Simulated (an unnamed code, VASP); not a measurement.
# SiTe2 in two plane-wave programs

Aim: how closely do two programs agree when they are given the same cell, functional and k mesh? The cell is taken from a series of runs on this material, whose earlier steps may have relaxed, scaled, displaced or heated it; both programs get it as it stands.

Method: plane waves, with VASP 6.6.1 beside it; PBE, in the unnamed code.

## 1. Starting point

The cell holds 3 atoms: 1 Si and 2 Te. Its edges and angles: a = 3.578 Å, b = 3.525 Å, c = 31.000 Å, α = 90.0°, β = 90.0°, γ = 120.5°. Vacuum lies along c.

## 2. VASP: zone-centre phonons, PBE

Second derivatives magnify differences that forces hide, and they need a tight electronic threshold.

Lines of VASP's logs that name or quote its potential files are left out.

Input file INCAR:

```
SYSTEM = SiTe2
PREC = Accurate
ENCUT = 500
EDIFF = 1E-08
NELM = 120
ISMEAR = 1
SIGMA = 0.2
LREAL = .FALSE.
ALGO = Normal
GGA = PE
NBANDS = 14
LORBIT = 11
LWAVE = .FALSE.
LCHARG = .FALSE.
ISIF = 2
LDIPOL = .TRUE.
IDIPOL = 3
DIPOL = 0.5 0.5 0.323
LVHAR = .TRUE.
IBRION = 8
LASPH = .TRUE.
GGA_COMPAT = .FALSE.
NELMDL = -8
KPAR = 2
```

Input file POSCAR:

```
SiTe2
1.0
    3.5780412400      0.0000000000      0.0000000000
   -1.7890206200      3.0367011174      0.0000000000
    0.0000000000      0.0000000000     31.0000000000
Si Te
1 2
Direct
    0.3297706200      0.6595412401      0.3225806452
    0.6684480233      0.3368960467      0.3844943737
    0.6684480233      0.3368960467      0.2606669167
```

Input file KPOINTS:

```
Automatic mesh
0
Gamma
15 15 1
0 0 0
```

The projector-augmented-wave data sets are Si and Te (PBE family, release 64).

Run with:

```
mpirun -np 2 vasp_std
```

Numbers of over 12 decimals in the logs are rounded to 6 here.

The log of the run:

```text
[banner, memory and clock lines left out]
running    2 mpi-ranks, on    1 nodes
 distrk:  each k-point on    1 cores,    2 groups
 distr:  one band on    1 cores,    1 groups

 POSCAR found type information on POSCAR SiTe
 POSCAR found :  2 types and       3 ions
 LDA part: xc-table for (Slater+PW92), standard interpolation
 POSCAR, INCAR and KPOINTS ok, starting setup
 FFT: planning ... GRIDC
 FFT: planning ... GRID_SOFT
 FFT: planning ... GRID
 WAVECAR not read
 entering main loop
       N       E                     dE             d eps       ncg     rms          rms(c)
DAV:   1     0.102890797992E+03    0.10289E+03   -0.43475E+03  1792   0.741E+02
DAV:   2    -0.102841205123E+01   -0.10392E+03   -0.95410E+02  2948   0.124E+02
DAV:   3    -0.106488454370E+02   -0.96204E+01   -0.94498E+01  2454   0.469E+01
DAV:   4    -0.109122421795E+02   -0.26340E+00   -0.26281E+00  2426   0.965E+00
DAV:   5    -0.109212500887E+02   -0.90079E-02   -0.90072E-02  2856   0.188E+00
DAV:   6    -0.109213712659E+02   -0.12118E-03   -0.12118E-03  2552   0.173E-01
DAV:   7    -0.109213760050E+02   -0.47391E-05   -0.47394E-05  2888   0.326E-02
DAV:   8    -0.109213761365E+02   -0.13148E-06   -0.13113E-06  2616   0.387E-03    0.889E+00
DAV:   9    -0.108304415184E+02    0.90935E-01   -0.12617E-01  2248   0.258E+00    0.491E+00
DAV:  10    -0.108193628147E+02    0.11079E-01   -0.44933E-02  2478   0.120E+00    0.760E-01
DAV:  11    -0.108188381377E+02    0.52468E-03   -0.29805E-03  2534   0.344E-01    0.280E-01
DAV:  12    -0.108182651806E+02    0.57296E-03   -0.68358E-04  2384   0.147E-01    0.107E-01
DAV:  13    -0.108182266122E+02    0.38568E-04   -0.51693E-05  2576   0.486E-02    0.205E-02
DAV:  14    -0.108182059486E+02    0.20664E-04   -0.85446E-05  2368   0.398E-02    0.282E-02
[...]
DAV:  21    -0.108185513407E+02   -0.72836E-05   -0.22213E-07  2280   0.127E-03    0.303E-04
DAV:  22    -0.108185523937E+02   -0.10530E-05   -0.86168E-09  2240   0.332E-04    0.356E-04
DAV:  23    -0.108185552792E+02   -0.28855E-05   -0.71821E-08  2038   0.664E-04    0.362E-04
DAV:  24    -0.108185558120E+02   -0.53282E-06   -0.32611E-09  1736   0.179E-04    0.247E-04
DAV:  25    -0.108185561847E+02   -0.37267E-06   -0.29636E-09  1550   0.172E-04    0.110E-04
DAV:  26    -0.108185562267E+02   -0.41943E-07    0.36542E-10  1814   0.557E-05    0.701E-05
DAV:  27    -0.108185562725E+02   -0.45806E-07    0.35793E-10  1382   0.449E-05    0.444E-05
DAV:  28    -0.108185562794E+02   -0.69060E-08    0.53937E-10  1628   0.178E-05
   1 F= -.10818556E+02 E0= -.10818455E+02  d E =-.305192E-03
 Linear response reoptimize wavefunctions to high precision
DAV:   1    -0.108185562827E+02   -0.32863E-08    0.55167E-10  1394   0.108E-05
DAV:   2    -0.108185562827E+02   -0.27285E-11    0.56731E-10  1706   0.431E-06
 Linear response DOF=           6
 Linear response progress:
  Degree of freedom:   1/  6
       N       E                     dE             d eps       ncg     rms          rms(c)
RMM:   1    -0.160905488832E-01   -0.16091E-01    0.49232E-03  7271   0.724E-01
RMM:   2    -0.145547417524E-01    0.15358E-02   -0.97971E-04  5041   0.174E-01    0.642E-02
RMM:   3    -0.145480048348E-01    0.67369E-05   -0.41273E-05  5027   0.401E-02    0.366E-02
RMM:   4    -0.145625037545E-01   -0.14499E-04   -0.14211E-05  5159   0.235E-02    0.432E-03
RMM:   5    -0.145574650164E-01    0.50387E-05   -0.78305E-07  5420   0.601E-03    0.170E-03
RMM:   6    -0.145528934739E-01    0.45715E-05   -0.72692E-08  5492   0.149E-03    0.517E-04
RMM:   7    -0.145532537027E-01   -0.36023E-06   -0.11088E-08  5528   0.523E-04    0.126E-04
RMM:   8    -0.145538127519E-01   -0.55905E-06   -0.93990E-09  5635   0.174E-04    0.291E-05
RMM:   9    -0.145537095948E-01    0.10316E-06    0.54655E-10  5689   0.589E-05    0.117E-05
RMM:  10    -0.145536693551E-01    0.40240E-07    0.68371E-10  5815   0.174E-05    0.268E-06
RMM:  11    -0.145536747257E-01   -0.53706E-08   -0.19232E-09  5531   0.829E-06    0.557E-07
 first order change of Fermi-energy   0.58465E-04
 force on displaced ion       1 direction 1 :  -2.303   0.003   0.000
 Linear response progress:
  Degree of freedom:   2/  6
       N       E                     dE             d eps       ncg     rms          rms(c)
RMM:   1    -0.158361209318E-01   -0.15836E-01    0.24690E-03  4101   0.710E-01
RMM:   2    -0.142903746869E-01    0.15457E-02   -0.94156E-04  2853   0.170E-01    0.604E-02
RMM:   3    -0.142798541546E-01    0.10521E-04   -0.39941E-05  2859   0.393E-02    0.345E-02
RMM:   4    -0.142879241755E-01   -0.80700E-05   -0.14219E-05  2945   0.233E-02    0.405E-03
RMM:   5    -0.142809448216E-01    0.69794E-05   -0.80564E-07  3106   0.592E-03    0.160E-03
RMM:   6    -0.142764156497E-01    0.45292E-05   -0.63994E-08  3110   0.145E-03    0.525E-04
RMM:   7    -0.142766002291E-01   -0.18458E-06   -0.75137E-09  3108   0.502E-04    0.128E-04
RMM:   8    -0.142771611410E-01   -0.56091E-06   -0.35896E-09  3134   0.173E-04    0.362E-05
RMM:   9    -0.142770978181E-01    0.63323E-07   -0.17521E-09  3157   0.605E-05    0.139E-05
RMM:  10    -0.142770236707E-01    0.74147E-07   -0.23532E-09  3234   0.273E-05    0.616E-06
RMM:  11    -0.142770498877E-01   -0.26217E-07   -0.21157E-09  3216   0.264E-05    0.399E-06
RMM:  12    -0.142770414126E-01    0.84750E-08   -0.20337E-09  3403   0.177E-05    0.213E-06
[...]
RMM:   5    -0.303177606732E-01   -0.51367E-04   -0.34221E-04  3049   0.686E-02    0.266E-02
RMM:   6    -0.303222723121E-01   -0.45116E-05   -0.98321E-06  3092   0.173E-02    0.145E-02
RMM:   7    -0.303643403280E-01   -0.42068E-04   -0.69491E-06  3292   0.113E-02    0.302E-03
RMM:   8    -0.303650089680E-01   -0.66864E-06   -0.30014E-07  3162   0.283E-03    0.180E-03
RMM:   9    -0.303804022201E-01   -0.15393E-04   -0.74797E-07  3248   0.293E-03    0.953E-04
RMM:  10    -0.303885727371E-01   -0.81705E-05   -0.54021E-07  3185   0.207E-03    0.522E-04
RMM:  11    -0.303932585166E-01   -0.46858E-05   -0.34349E-07  3310   0.153E-03    0.261E-04
RMM:  12    -0.303960793206E-01   -0.28208E-05   -0.40268E-07  3378   0.140E-03    0.177E-04
RMM:  13    -0.303954044603E-01    0.67486E-06   -0.10367E-07  3479   0.544E-04    0.124E-04
RMM:  14    -0.303950372536E-01    0.36721E-06   -0.91989E-08  3422   0.303E-04    0.517E-05
RMM:  15    -0.303942955517E-01    0.74170E-06   -0.62877E-08  3457   0.262E-04    0.472E-05
RMM:  16    -0.303938396376E-01    0.45591E-06   -0.54328E-08  3470   0.100E-04    0.248E-05
RMM:  17    -0.303935821923E-01    0.25745E-06   -0.24618E-08  3367   0.431E-05    0.503E-06
RMM:  18    -0.303934944026E-01    0.87790E-07   -0.11764E-08  3359   0.204E-05    0.211E-06
RMM:  19    -0.303934890898E-01    0.53127E-08   -0.65341E-09  3066   0.109E-05    0.153E-06
 first order change of Fermi-energy  -0.17084E-01
 force on displaced ion       1 direction 3 :  -0.000   0.000   1.504
 Linear response progress:
  Degree of freedom:   4/  6
       N       E                     dE             d eps       ncg     rms          rms(c)
RMM:   1    -0.375754406811E-01   -0.37575E-01    0.25649E-02  7457   0.967E-01
RMM:   2    -0.370396994135E-01    0.53574E-03   -0.15958E-03  5149   0.252E-01    0.438E-02
RMM:   3    -0.370467357684E-01   -0.70364E-05   -0.87601E-05  5111   0.568E-02    0.337E-02
RMM:   4    -0.370388635614E-01    0.78722E-05   -0.78256E-06  5392   0.179E-02    0.199E-02
RMM:   5    -0.370362403328E-01    0.26232E-05   -0.28352E-06  5259   0.111E-02    0.211E-03
RMM:   6    -0.370331526006E-01    0.30877E-05   -0.10447E-07  5695   0.274E-03    0.102E-03
RMM:   7    -0.370319704509E-01    0.11821E-05   -0.90878E-08  5524   0.762E-04    0.679E-04
RMM:   8    -0.370306682042E-01    0.13022E-05   -0.56877E-08  5512   0.421E-04    0.161E-04
RMM:   9    -0.370308363962E-01   -0.16819E-06    0.40744E-08  5784   0.120E-04    0.554E-05
RMM:  10    -0.370309466899E-01   -0.11029E-06    0.58908E-09  5862   0.414E-05    0.163E-05
RMM:  11    -0.370309661648E-01   -0.19475E-07    0.77529E-09  5794   0.157E-05    0.173E-06
RMM:  12    -0.370309680325E-01   -0.18678E-08    0.29115E-09  5808   0.530E-06    0.620E-07
 first order change of Fermi-energy  -0.66087E-04
 force on displaced ion       2 direction 1 :  -1.399  -0.005  -0.000
 Linear response progress:
  Degree of freedom:   5/  6
       N       E                     dE             d eps       ncg     rms          rms(c)
RMM:   1    -0.368913895195E-01   -0.36891E-01    0.23587E-02  4245   0.952E-01
RMM:   2    -0.363522899305E-01    0.53910E-03   -0.14916E-03  2922   0.245E-01    0.417E-02
RMM:   3    -0.363530684066E-01   -0.77848E-06   -0.79897E-05  2897   0.552E-02    0.317E-02
RMM:   4    -0.363401318957E-01    0.12937E-04   -0.62025E-06  3107   0.172E-02    0.193E-02
RMM:   5    -0.363276949881E-01    0.12437E-04   -0.24293E-06  2989   0.112E-02    0.193E-03
RMM:   6    -0.363239200880E-01    0.37749E-05    0.18536E-07  3190   0.278E-03    0.132E-03
RMM:   7    -0.363219953113E-01    0.19248E-05   -0.17275E-07  3119   0.933E-04    0.694E-04
RMM:   8    -0.363195989774E-01    0.23963E-05    0.30080E-09  3152   0.514E-04    0.128E-04
RMM:   9    -0.363198352066E-01   -0.23623E-06   -0.17355E-09  3261   0.125E-04    0.708E-05
RMM:  10    -0.363199732953E-01   -0.13809E-06   -0.29946E-09  3202   0.507E-05    0.158E-05
RMM:  11    -0.363199739479E-01   -0.65259E-09   -0.19667E-09  3236   0.190E-05    0.382E-06
 first order change of Fermi-energy   0.11344E-01
 force on displaced ion       2 direction 2 :   0.000  -1.319   0.023
 Linear response progress:
  Degree of freedom:   6/  6
       N       E                     dE             d eps       ncg     rms          rms(c)
RMM:   1    -0.915423557705E-01   -0.91542E-01    0.27132E-01  5199   0.164E+00
RMM:   2    -0.877461689068E-01    0.37962E-02   -0.45674E-03  3104   0.570E-01    0.331E-01
RMM:   3    -0.996073803674E-01   -0.11861E-01   -0.16763E-02  3623   0.381E-01    0.508E-01
RMM:   4    -0.771166682403E-01    0.22491E-01   -0.48293E-03  3560   0.219E-01    0.666E-02
RMM:   5    -0.770516339474E-01    0.65034E-04   -0.28654E-04  3141   0.663E-02    0.226E-02
RMM:   6    -0.771112839310E-01   -0.59650E-04   -0.93871E-06  3159   0.173E-02    0.161E-02
RMM:   7    -0.772350610827E-01   -0.12378E-03   -0.93586E-06  3259   0.127E-02    0.286E-03
RMM:   8    -0.772566221304E-01   -0.21561E-04   -0.53755E-07  3316   0.322E-03    0.213E-03
RMM:   9    -0.773227291535E-01   -0.66107E-04   -0.19176E-06  3134   0.452E-03    0.980E-04
RMM:  10    -0.773325474334E-01   -0.98183E-05   -0.18106E-07  3262   0.127E-03    0.780E-04
RMM:  11    -0.773611173763E-01   -0.28570E-04   -0.13057E-06  3174   0.288E-03    0.372E-04
RMM:  12    -0.773619113766E-01   -0.79400E-06   -0.12246E-07  3400   0.551E-04    0.285E-04
RMM:  13    -0.773647397942E-01   -0.28284E-05   -0.32261E-07  3426   0.115E-03    0.181E-04
RMM:  14    -0.773657772155E-01   -0.10374E-05   -0.28299E-07  3404   0.361E-04    0.112E-04
[...]
RMM:  19    -0.773617984133E-01    0.13703E-06   -0.67987E-09  3406   0.278E-05    0.799E-06
RMM:  20    -0.773616425905E-01    0.15582E-06   -0.82766E-09  3424   0.199E-05    0.608E-06
RMM:  21    -0.773616222938E-01    0.20297E-07    0.25245E-09  3280   0.113E-05    0.247E-06
RMM:  22    -0.773616542313E-01   -0.31938E-07    0.28731E-09  3081   0.627E-06    0.130E-06
RMM:  23    -0.773617074487E-01   -0.53217E-07   -0.12276E-09  2858   0.324E-06    0.755E-07
RMM:  24    -0.773617500526E-01   -0.42604E-07    0.98344E-10  2730   0.278E-06    0.624E-07
RMM:  25    -0.773617720044E-01   -0.21952E-07    0.85019E-10  2419   0.205E-06    0.260E-07
RMM:  26    -0.773617752029E-01   -0.31985E-08    0.13195E-10  2047   0.160E-06    0.195E-07
 first order change of Fermi-energy   0.57629E+00
 force on displaced ion       2 direction 3 :  -0.000   0.017  -6.928
 Linear response finished
```

Hardware: 2 MPI ranks of Intel Xeon Platinum 8488C (Sapphire Rapids), shared host.

From OUTCAR (step 2):

```text
ion  position               nearest neighbor table
   1  0.330  0.660  0.323-   3 2.80   3 2.80   2 2.80   2 2.80   3 2.81   2 2.81
   2  0.668  0.337  0.384-   1 2.80   1 2.80   1 2.81
   3  0.668  0.337  0.261-   1 2.80   1 2.80   1 2.81

  LATTYP: Found a base centered orthorhombic cell.
 ALAT       =     3.5780412400
 B/A-ratio  =     1.6974097914
 C/A-ratio  =     8.6639582723

 Subroutine GETGRP returns: Found  4 space group operations
 (whereof  2 operations were pure point group operations)

The static configuration has the point symmetry C_1h.
 The point group associated with its full space group is C_2v.

 Found     64 irreducible k-points:

   k-points           NKPTS =     64   k-points in BZ     NKDIM =     64   number of bands    NBANDS=     14

   dimension x,y,z NGX =    28 NGY =   28 NGZ =  240
   dimension x,y,z NGXF=    56 NGYF=   56 NGZF=  480

   ENCUT  =  500.0 eV  36.75 Ry    6.06 a.u.   6.52  6.43 56.52*2*pi/ulx,y,z

   NELECT =      16.0000    total number of electrons

 k-points in reciprocal lattice and weights: Automatic mesh
   0.00000000  0.00000000  0.00000000       0.004
   0.06666667  0.00000000  0.00000000       0.018
   0.13333333  0.00000000  0.00000000       0.018
   0.20000000  0.00000000  0.00000000       0.018
   0.26666667  0.00000000  0.00000000       0.018
   0.33333333  0.00000000  0.00000000       0.018
   0.40000000  0.00000000  0.00000000       0.018
   0.46666667  0.00000000  0.00000000       0.018
   0.00000000  0.06666667  0.00000000       0.009
[...]
0.00000000  0.46666667  0.00000000       0.009
   0.06666667  0.46666667  0.00000000       0.009

 dipolmoment           0.000000      0.000000     -0.000000 electrons x Angstroem

 average (electrostatic) potential at core
       1 -91.9172       2 -96.5604       3 -96.5604

  Total        0.5416476      0.4016055      0.0201924      0.0000000      0.0000000      0.0000000
  in kB        2.5764296      1.9102980      0.0960483      0.0000000      0.0000000      0.0000000
  external PRESSURE =       1.5275920 kB  Pullay stress =       0.0000000 kB

  energy-cutoff  :      500.00
  volume of cell :      336.83
      direct lattice vectors                 reciprocal lattice vectors
     3.578041240  0.000000000  0.000000000     0.279482525  0.164652358  0.000000000
    -1.789020620  3.036701117  0.000000000     0.000000000  0.329304716  0.000000000
     0.000000000  0.000000000 31.000000000     0.000000000  0.000000000  0.032258065

 POSITION                                       TOTAL-FORCE (eV/Angst)
 -----------------------------------------------------------------------------------
     -0.00000      2.00283     10.00000         0.000000      0.000788      0.000000
      1.78902      1.02305     11.91933         0.000000     -0.000394      0.006510
      1.78902      1.02305      8.08067         0.000000     -0.000394     -0.006510
 -----------------------------------------------------------------------------------
    total drift:                                0.000000      0.000071      0.000002

 Eigenvectors and eigenvalues of the dynamical matrix
 ----------------------------------------------------

   1 f  =    5.011196 THz    31.486270 2PiTHz  167.155491 cm-1    20.724630 meV
             X         Y         Z           dx          dy          dz
     -0.000000  2.002830 10.000000     0.000000    0.000000    0.463117
      1.789021  1.023053 11.919326    -0.000000    0.006573   -0.626672
      1.789021  1.023053  8.080674    -0.000000   -0.006573   -0.626672

   2 f  =    4.715755 THz    29.629963 2PiTHz  157.300657 cm-1    19.502787 meV
             X         Y         Z           dx          dy          dz
     -0.000000  2.002830 10.000000    -0.949218    0.000000    0.000000
      1.789021  1.023053 11.919326     0.222469   -0.000000   -0.000000
      1.789021  1.023053  8.080674     0.222469   -0.000000   -0.000000

   3 f  =    4.566352 THz    28.691238 2PiTHz  152.317120 cm-1    18.884907 meV
             X         Y         Z           dx          dy          dz
     -0.000000  2.002830 10.000000     0.000000    0.949218   -0.000000
      1.789021  1.023053 11.919326    -0.000000   -0.222453   -0.002777
      1.789021  1.023053  8.080674     0.000000   -0.222453    0.002777

   4 f  =    3.443379 THz    21.635386 2PiTHz  114.858746 cm-1    14.240663 meV
             X         Y         Z           dx          dy          dz
     -0.000000  2.002830 10.000000    -0.000000   -0.003624   -0.000000
      1.789021  1.023053 11.919326     0.000000    0.001094   -0.707101
      1.789021  1.023053  8.080674    -0.000000    0.001094    0.707101

   5 f  =    1.777250 THz    11.166788 2PiTHz   59.282664 cm-1     7.350110 meV
             X         Y         Z           dx          dy          dz
     -0.000000  2.002830 10.000000     0.000000   -0.000000   -0.000000
      1.789021  1.023053 11.919326    -0.707107   -0.000000   -0.000000
      1.789021  1.023053  8.080674     0.707107    0.000000   -0.000000

   6 f  =    1.729029 THz    10.863812 2PiTHz   57.674212 cm-1     7.150688 meV
             X         Y         Z           dx          dy          dz
     -0.000000  2.002830 10.000000    -0.000000    0.000000    0.002694
      1.789021  1.023053 11.919326    -0.000000    0.707054    0.008411
      1.789021  1.023053  8.080674     0.000000   -0.707054    0.008411

   7 f/i=    0.001228 THz     0.007714 2PiTHz    0.040950 cm-1     0.005077 meV
             X         Y         Z           dx          dy          dz
     -0.000000  2.002830 10.000000     0.314619   -0.000000    0.000000
      1.789021  1.023053 11.919326     0.671199   -0.000000   -0.000000
      1.789021  1.023053  8.080674     0.671199   -0.000000    0.000000

   8 f/i=    0.001711 THz     0.010754 2PiTHz    0.057089 cm-1     0.007078 meV
             X         Y         Z           dx          dy          dz
     -0.000000  2.002830 10.000000     0.000000    0.314599   -0.000000
      1.789021  1.023053 11.919326     0.000000    0.671203    0.000232
      1.789021  1.023053  8.080674     0.000000    0.671203   -0.000232

   9 f/i=    4.849374 THz    30.469517 2PiTHz  161.757713 cm-1    20.055391 meV
             X         Y         Z           dx          dy          dz
     -0.000000  2.002830 10.000000    -0.000000   -0.000000    0.886293
      1.789021  1.023053 11.919326    -0.000000   -0.005583    0.327431
      1.789021  1.023053  8.080674    -0.000000    0.005583    0.327431

 ELASTIC MODULI CONTR FROM IONIC RELAXATION (kBar)
 Direction    XX          YY          ZZ          XY          YZ          ZX
 --------------------------------------------------------------------------------
 XX         -37.2770    -13.4618    -75.7954      0.0000     -0.0000      0.0000
 YY         -13.4618    -43.1282    -77.3730      0.0000      0.0000      0.0000
 ZZ         -75.7954    -77.3730   -219.4486      0.0000     -0.0000      0.0000
 XY           0.0000      0.0000      0.0000    -22.7793     -0.0000      0.0000
 YZ          -0.0000      0.0000     -0.0000     -0.0000     -4.3703     -0.0000
 ZX           0.0000      0.0000      0.0000      0.0000     -0.0000    -86.1099
 --------------------------------------------------------------------------------

 vacuum level on the upper side and lower side of the slab         2.719         2.719
```

## A fault in the set-up: the dipole correction in a response run

The input of VASP's phonon run in step 2 combines linear response (IBRION = 8) with the dipole correction (LDIPOL). VASP doesn't warn of that, but in this version the combination can spoil the modes that move atoms along the normal. The modes show it: a free slab can be moved in any direction at no cost, so three of them must be zero, yet only two lie within 10 cm⁻¹ of zero.

The rerun leaves the dipole correction out. Changes to INCAR:

```diff
-LDIPOL = .TRUE.
-IDIPOL = 3
-DIPOL = 0.5 0.5 0.323
-LVHAR = .TRUE.
-KPAR = 2
+KPAR = 8
```

KPAR shares the k points among the ranks. Before and after:

| run | LDIPOL |
| --- | --- |
| first run | on |
| rerun | off |
| finite displacements | on |

The modes in cm⁻¹, with imaginary ones negative and each column sorted, so that a row need not be the same vibration throughout:

| no. | first run | rerun | finite displacements |
| --- | --- | --- | --- |
| 1 | -161.8 | -0.1 | 0.0 |
| 2 | -0.1 | 0.0 | 0.0 |
| 3 | 0.0 | 0.0 | 0.0 |
| 4 | 57.7 | 57.6 | 57.5 |
| 5 | 59.3 | 59.3 | 59.2 |
| 6 | 114.9 | 114.9 | 115.0 |
| 7 | 152.3 | 152.3 | 152.4 |
| 8 | 157.3 | 157.3 | 157.4 |
| 9 | 167.2 | 170.3 | 170.4 |

Finite displacements (IBRION = 6) are an independent check, and do work with the dipole correction. Row by row, the rerun and that check differ by at most 0.2 cm⁻¹. The first run was on 2 MPI ranks of Intel Xeon Platinum 8488C (Sapphire Rapids), shared host. The new runs used another build of VASP 6.6.1, on 8 MPI ranks of AMD EPYC (Zen 4) in a virtual machine, shared host.

Row by row, the first run and the rerun differ most at no. 1 (-161.8 against -0.1 cm⁻¹). These values supersede the first ones. Other numbers and conclusions above still rest on the first settings, and may be off too.

(Continued in part 2 of 2.)

[Lines on the potential files, build, host, timing and source positions are cut from VASP's logs without a mark.]

[Logs are printed without paths, hosts, clocks, repeated set-up lines and the standing remarks that a program may print on its own settings, such as how far it seeks lower states.]

[Hosts, paths, dates, database ids (printed as entryN), source tags and the programs' standing remarks are cut or masked in the printed files.]

[VASP runs that did not converge can be left out without a line of their own.]
